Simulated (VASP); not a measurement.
# CdTe (F-43m) in VASP: G0W0 quasiparticle levels with PBE

Aim: the G0W0 quasiparticle levels of CdTe with PBE.

Program: VASP 6.6.1. These are calculated values, not measurements. Logs are shortened: lines on timing, memory, paths and dates and some standing lists are left out, and cuts for length are marked.

## 1. The cell of the first run

It takes space group F-43m (No. 216, cubic). The conventional cell has a = 6.560 Å, b = 6.560 Å, c = 6.560 Å, α = 90.00°, β = 90.00°, γ = 90.00°. Cd (site symmetry -43m) has 4 Te at 2.84 Å within 3.7 Å. Within 3.7 Å of Te (site symmetry -43m) lie 4 Cd at 2.84 Å.

## 2. G0W0 quasiparticle levels, PBE

POSCAR reads:

```
CdTe
1.0
    0.0000000000      3.2799012430      3.2799012430
    3.2799012430      0.0000000000      3.2799012430
    3.2799012430      3.2799012430      0.0000000000
Cd Te
1 1
Direct
    0.0000000000      0.0000000000      0.0000000000
    0.2500000000      0.2500000000      0.2500000000
```

INCAR.step1 reads:

```
PREC     = Accurate       # precision mode
ENCUT    = 500            # plane-wave cutoff, eV
EDIFF    = 1E-8           # SCF threshold, eV
ISMEAR   = 0              # smearing method
SIGMA    = 0.01           # smearing width, eV
LREAL    = False          # projectors in reciprocal space
LASPH    = True           # aspherical terms in the spheres
NELM     = 80             # most SCF steps
ALGO     = Normal         # electronic algorithm
LWAVE    = True           # write WAVECAR
LCHARG   = False          # write CHGCAR
GGA      = PE             # functional
```

INCAR.step2 reads:

```
PREC     = Accurate       # precision mode
ENCUT    = 500            # plane-wave cutoff, eV
EDIFF    = 1E-8           # SCF threshold, eV
ISMEAR   = 0              # smearing method
SIGMA    = 0.01           # smearing width, eV
LREAL    = False          # projectors in reciprocal space
LASPH    = True           # aspherical terms in the spheres
NELM     = 1              # most SCF steps
ALGO     = Exact          # electronic algorithm
LWAVE    = True           # write WAVECAR
LCHARG   = False          # write CHGCAR
GGA      = PE             # functional
NBANDS   = 159            # bands
LOPTICS  = True           # frequency-dependent dielectric function
ISTART   = 1
```

INCAR.step3 reads:

```
PREC     = Accurate       # precision mode
ENCUT    = 500            # plane-wave cutoff, eV
EDIFF    = 1E-8           # SCF threshold, eV
ISMEAR   = 0              # smearing method
SIGMA    = 0.01           # smearing width, eV
LREAL    = False          # projectors in reciprocal space
LASPH    = True           # aspherical terms in the spheres
ALGO     = EVGW0          # electronic algorithm
LWAVE    = False          # write WAVECAR
LCHARG   = False          # write CHGCAR
GGA      = PE             # functional
NELMGW   = 1            
NBANDS   = 159            # bands
ENCUTGW  = 100.0          # cutoff of the response function
NOMEGA   = 48             # frequency points
PRECFOCK = Fast         
ISTART   = 1            
NBANDSGW = 17
```

KPOINTS reads:

```
Automatic mesh
0
Gamma
  2 2 2
```

Potentials or basis: VASP PAW PBE potentials, release 64 (Cd_GW, Te_GW).

Run with:

```console
cat potpaw_PBE.64/Cd_GW/POTCAR potpaw_PBE.64/Te_GW/POTCAR > POTCAR
cp INCAR.step1 INCAR
mpirun -np 1 vasp_std > vasp.out
cp INCAR.step2 INCAR
mpirun -np 1 vasp_std > vasp.out
cp INCAR.step3 INCAR
mpirun -np 1 vasp_std > vasp.out
```

OUTCAR:

```text
PREC = Accurate
   ENCUT = 500
   EDIFF = 1E-8
   ISMEAR = 0
   LREAL = False
   LASPH = True
   GGA = PE
   NELMGW = 1
   ENCUTGW = 100.0
   PRECFOCK = Fast
   ISTART = 1

 ion  position               nearest neighbor table
   1  0.000  0.000  0.000-   2 2.84   2 2.84   2 2.84   2 2.84
   2  0.250  0.250  0.250-   1 2.84   1 2.84   1 2.84   1 2.84

  LATTYP: Found a face centered cubic cell.
 ALAT       =     6.5598024860

  Lattice vectors:

 A1 = (   0.0000000000,   3.2799012430,   3.2799012430)
 A2 = (   3.2799012430,   0.0000000000,   3.2799012430)
 A3 = (   3.2799012430,   3.2799012430,   0.0000000000)

Analysis of symmetry for initial positions (statically):
=====================================================================
 Subroutine PRICEL returns:
 Original cell was already a primitive cell.

 Routine SETGRP: Setting up the symmetry group for a
 face centered cubic supercell.

 Subroutine GETGRP returns: Found 24 space group operations
 (whereof 24 operations were pure point group operations)
 out of a pool of 48 trial point group operations.

The static configuration has the point symmetry T_d .

Analysis of symmetry for dynamics (positions and initial velocities):
=====================================================================
 Subroutine PRICEL returns:
 Original cell was already a primitive cell.

 Routine SETGRP: Setting up the symmetry group for a
 face centered cubic supercell.

 Subroutine GETGRP returns: Found 24 space group operations
 (whereof 24 operations were pure point group operations)
 out of a pool of 48 trial point group operations.

The dynamic configuration has the point symmetry T_d .

 Subroutine INISYM returns: Found 24 space group operations
 (whereof 24 operations are pure point group operations),
 and found     1 'primitive' translations

----------------------------------------------------------------------------------------

                                     Primitive cell

  volume of cell :      70.5687

  direct lattice vectors                    reciprocal lattice vectors
     0.000000000  3.279901243  3.279901243    -0.152443614  0.152443614  0.152443614
     3.279901243  0.000000000  3.279901243     0.152443614 -0.152443614  0.152443614
     3.279901243  3.279901243  0.000000000     0.152443614  0.152443614 -0.152443614

  length of vectors
     4.638480821  4.638480821  4.638480821     0.264040085  0.264040085  0.264040085

  position of ions in fractional coordinates (direct lattice)
     0.000000000  0.000000000  0.000000000
     0.250000000  0.250000000  0.250000000

  ion indices of the primitive-cell ions
   primitive index   ion index
                 1           1
                 2           2

----------------------------------------------------------------------------------------

 KPOINTS: Automatic mesh

Automatic generation of k-mesh.
 Grid dimensions read from file:
 generate k-points for:    2    2    2

 Generating k-lattice:

  Cartesian coordinates                     Fractional coordinates (reciprocal lattice)
    -0.076221807  0.076221807  0.076221807     0.500000000  0.000000000  0.000000000
     0.076221807 -0.076221807  0.076221807     0.000000000  0.500000000  0.000000000
     0.076221807  0.076221807 -0.076221807     0.000000000  0.000000000  0.500000000

  Length of vectors
     0.132020043  0.132020043  0.132020043

  Shift w.r.t. Gamma in fractional coordinates (k-lattice)
     0.000000000  0.000000000  0.000000000

 Subroutine IBZKPT returns following result:
 ===========================================

 Found      3 irreducible k-points:

 Following reciprocal coordinates:
            Coordinates               Weight
  0.000000  0.000000  0.000000      1.000000
  0.500000  0.000000  0.000000      4.000000
  0.500000  0.500000  0.000000      3.000000
   k-points           NKPTS =      3   k-points in BZ     NKDIM =      8   number of bands    NBANDS=    159
   number of dos      NEDOS =    301   number of ions     NIONS =      2
   total plane-waves  NPLWV =  46656
   dimension x,y,z NGX =    36 NGY =   36 NGZ =   36
   dimension x,y,z NGXF=    72 NGYF=   72 NGZF=   72
   ions per type =               1   1
   NGX,Y,Z   is equivalent  to a cutoff of  12.90, 12.90, 12.90 a.u.
   NGXF,Y,Z  is equivalent  to a cutoff of  25.81, 25.81, 25.81 a.u.
 SYSTEM =  unknown system
   PREC   = accura    normal or accurate (medium, high low for compatibility)
   ISTART =      1    job   : 0-new  1-cont  2-samecut
   ICHARG =      0    charge: 1-file 2-atom 10-const
   ISPIN  =      1    spin polarized calculation?
   LNONCOLLINEAR =      F non collinear calculations
   LSORBIT =      F    spin-orbit coupling
   LASPH  =      T    aspherical Exc in radial PAW
   ENCUT  =  500.0 eV  36.75 Ry    6.06 a.u.   8.46  8.46  8.46*2*pi/ulx,y,z
   NELM   =     60;   NELMIN=  2; NELMDL=  0     # of ELM steps
   EDIFF  = 0.1E-07   stopping-criterion for ELM
   LREAL  =      F    real-space projection
   EDIFFG = 0.1E-06   stopping-criterion for IOM
   NSW    =      0    number of steps for IOM
   IBRION =     -1    ionic relax: 0-MD 1-quasi-New 2-CG
   NFREE  =      0    steps in history (QN), initial steepest desc. (CG)
   ISIF   =      0    stress and relaxation
   ISYM   =      3    0-nonsym 1-usesym 2-fastsym
   POTIM  = 0.5000    time-step for ionic-motion
   TEBEG  =    0.0;   TEEND  =   0.0 temperature during run
   PSTRESS=    0.0 pullay stress
   NELECT =      18.0000    total number of electrons
   NUPDOWN=      -1.0000    fix difference up-down
   EMIN   =  10.00;   EMAX   =-10.00  energy-range for DOS
   EFERMI =   0.00;   METHOD = LEGACY
   ISMEAR =     0;   SIGMA  =   0.01  broadening in eV -4-tet -1-fermi 0-gaus
   EFERMI_NEDOS =   21; number of points for ismear=-14 and -15
   IALGO  =     38    algorithm
   IMIX   =      4    mixing-type and parameters
     AMIX     =   0.40;   BMIX     =  1.00
     AMIX_MAG =   1.60;   BMIX_MAG =  1.00
  volume/ion in A,a.u.               =      35.28       238.11
  Fermi-wavevector in a.u.,A,eV,Ry     =   1.038233  1.961976 14.666102  1.077928
  Thomas-Fermi vector in A             =   2.172708
   LORBIT       =      0    0 simple, 1 ext, 2 COOP (PROOUT), +10 PAW based schemes
   GGA     = PE    functional components
   LHFCALC =     T    Hartree Fock is set to
   PRECFOCK=fast      Normal, Fast or Accurate (Low or Medium for compatibility)
   ENCUT4O =  -1.0   cutoff for four orbital integrals eV
   NKREDX  =     1    reduce k-point grid by
   NKREDY  =     1    reduce k-point grid by
   NKREDZ  =     1    reduce k-point grid by
   AEXX    =    1.0000 exact exchange contribution
   HFSCREEN=    0.0000 screening length (either q_TF or 0.3 A-1)
   HFSCREENC=   0.0000 screening length for correlation (either q_TF or 0.3 A-1)
   ENCUTFOCK=  -1.0 apply spherical cutoff to Coloumb kernel
   IVDW    =     0    specifies the selected vdW correction
   LEPSILON=     F    determine dielectric tensor
   LRPA    =     F    only Hartree local field effects (RPA)
   LRPAFORCE           =     F    calculate RPA forces
   ENCUTGW             = 100.0    cutoff for response function in eV
   ENCUTGWSOFT         =  80.0    soft cutoff for Coulomb kernel in GW response function in eV
   ENCUTLF             =  -1.0    cutoff for local field effects
   NELMGW              =     1    number of iterations in solving QP/BSE equation
   NELMHF              =     1    number of iterations in the inner HF iteration
   NKREDLFX            =     1    NKREDLFY  =   1   NKREDLFZ  =   1
 non-spin polarized calculation
 Gauss-broadening in eV      SIGMA  =   0.01
  energy-cutoff  :      500.00
  volume of cell :       70.57
 maximum number of plane-waves:      1807
 NGX is ok and might be reduce to    36
  NGX = 18; NGY = 18; NGZ = 18
   NGX = 17   NGY = 17   NGZ = 17
 maximum number of plane-waves:       169
 NGX is ok and might be reduce to    18

 QP shifts <psi_nk| G(iteration)W_0 |psi_nk>: iteration 1
 for sc-GW calculations column KS-energies equals QP-energies in previous step
 and V_xc(KS)=  KS-energies - (<T + V_ion + V_H > + <T+V_H+V_ion>^1  + <V_x>^1)

 k-point   1 :       0.0000    0.0000    0.0000
  band No.  KS-energies  QP-energies   sigma(KS)   V_xc(KS)     V^pw_x(r,r')   Z            occupation Imag(sigma)

      1      -7.6836      -7.9251     -11.2629     -10.8852     -17.1326       0.6395       2.0000       1.0108
      2      -5.2772      -6.7770     -17.4309     -15.2829     -23.1106       0.6982       2.0000       0.3578
      3      -5.2772      -6.7770     -17.4309     -15.2829     -23.1106       0.6982       2.0000       0.3578
      4      -5.2772      -6.7770     -17.4309     -15.2829     -23.1106       0.6982       2.0000       0.3578
      5      -5.0656      -6.5875     -17.6687     -15.4899     -23.2665       0.6985       2.0000       0.3144
      6      -5.0656      -6.5875     -17.6687     -15.4899     -23.2665       0.6985       2.0000       0.3144
[... 9 lines left out ...]
     16      12.4711      12.4907      -8.7131      -8.7378      -3.8145       0.7936       0.0000      -0.2290
     17      13.1484      12.7344      -6.9912      -6.4702      -1.7741       0.7945       0.0000      -0.3960

 k-point   2 :       0.5000    0.0000    0.0000
  band No.  KS-energies  QP-energies   sigma(KS)   V_xc(KS)     V^pw_x(r,r')   Z            occupation Imag(sigma)

      1      -7.3333      -7.7801     -12.4278     -11.7435     -18.1527       0.6529       2.0000       0.8438
      2      -5.2244      -6.7341     -17.5004     -15.3455     -23.1656       0.7006       2.0000       0.3516
      3      -5.2244      -6.7341     -17.5004     -15.3455     -23.1656       0.7006       2.0000       0.3516
      4      -5.0565      -6.5826     -17.6889     -15.5143     -23.2988       0.7018       2.0000       0.3184
      5      -5.0565      -6.5826     -17.6889     -15.5143     -23.2988       0.7018       2.0000       0.3184
      6      -4.6833      -6.0746     -16.9895     -15.0639     -22.4468       0.7225       2.0000       0.4165
[... 9 lines left out ...]
     16      13.3433      13.3326      -8.4688      -8.4549      -3.2118       0.7630       0.0000      -0.3005
     17      14.2911      14.3815      -8.6650      -8.7847      -3.1918       0.7552       0.0000      -0.3485

 k-point   3 :       0.5000    0.5000    0.0000
  band No.  KS-energies  QP-energies   sigma(KS)   V_xc(KS)     V^pw_x(r,r')   Z            occupation Imag(sigma)

      1      -7.2311      -7.7499     -12.8423     -12.0560     -18.5460       0.6598       2.0000       0.8000
      2      -5.1476      -6.6504     -17.4313     -15.2783     -23.0077       0.6980       2.0000       0.3226
      3      -5.1393      -6.6663     -17.6706     -15.4976     -23.3380       0.7027       2.0000       0.3495
      4      -5.1393      -6.6663     -17.6706     -15.4976     -23.3380       0.7027       2.0000       0.3495
      5      -5.0387      -6.5608     -17.7031     -15.5334     -23.3120       0.7015       2.0000       0.3141
      6      -4.5307      -5.8440     -16.6276     -14.8264     -22.0065       0.7291       2.0000       0.4462
[... 9 lines left out ...]
     16      14.7027      14.6942      -8.7323      -8.7210      -3.5919       0.7532       0.0000      -0.2880
     17      14.7027      14.6942      -8.7323      -8.7210      -3.5919       0.7532       0.0000      -0.2880
```

Wall time 68 s (1 thread of Intel Xeon Platinum 8124M at 3.00GHz (Skylake/Cascade Lake), shared host); peak memory 0.61 GiB.

Results:

```yaml
Band_gap_on_the_k_mesh_mean-field_level: 0.52 eV, direct
Quasiparticle_gap: 1.18 eV
Least_direct_quasiparticle_gap: 1.18 eV
```

Caveat: the k points lie up to 0.83 Å⁻¹ apart; screening cutoff and mesh are small and nothing is extrapolated, so the quasiparticle values aren't converged; spin-orbit coupling is left out, which moves the levels of the heavy elements.

Checking the settings:

There is a warning in the output of the VASP run above:

```
Automatic setting of frequency mesh for GW failed. Frequency mesh
properly not suitable for determining QP energies. Consider
increasing number of kpoints.
```

The frequency grid, with NOMEGA = 48 and OMEGAMAX left to VASP, is too coarse for a Kohn–Sham gap of 0.52 eV. The warning speaks of k-points, but it appears when OMEGAMAX/NOMEGA is more than about half the Kohn–Sham gap, and a denser frequency grid ends it on the same k mesh.

The run was repeated with these lines in the INCAR, and nothing else changed:

```
NOMEGA = 128
OMEGAMAX = 30
```

The warning no longer appears. A third run, with NOMEGA = 224, tests whether that is enough.

|  | first run | second run | third run |
| --- | --- | --- | --- |
| quasiparticle gap (eV) | 1.18 | 1.15 | 1.15 |

Here the coarse grid did little harm: the three gaps lie within 0.03 eV. That could only be known by checking. The k mesh, the bands and the response cutoff are unchanged, so this says nothing about their convergence.

All runs used VASP 6.6.1, the later ones in a build with local bug fixes that don't change this comparison. The second took 58 s on one core of an Intel Xeon 6975P-C, on a shared host.
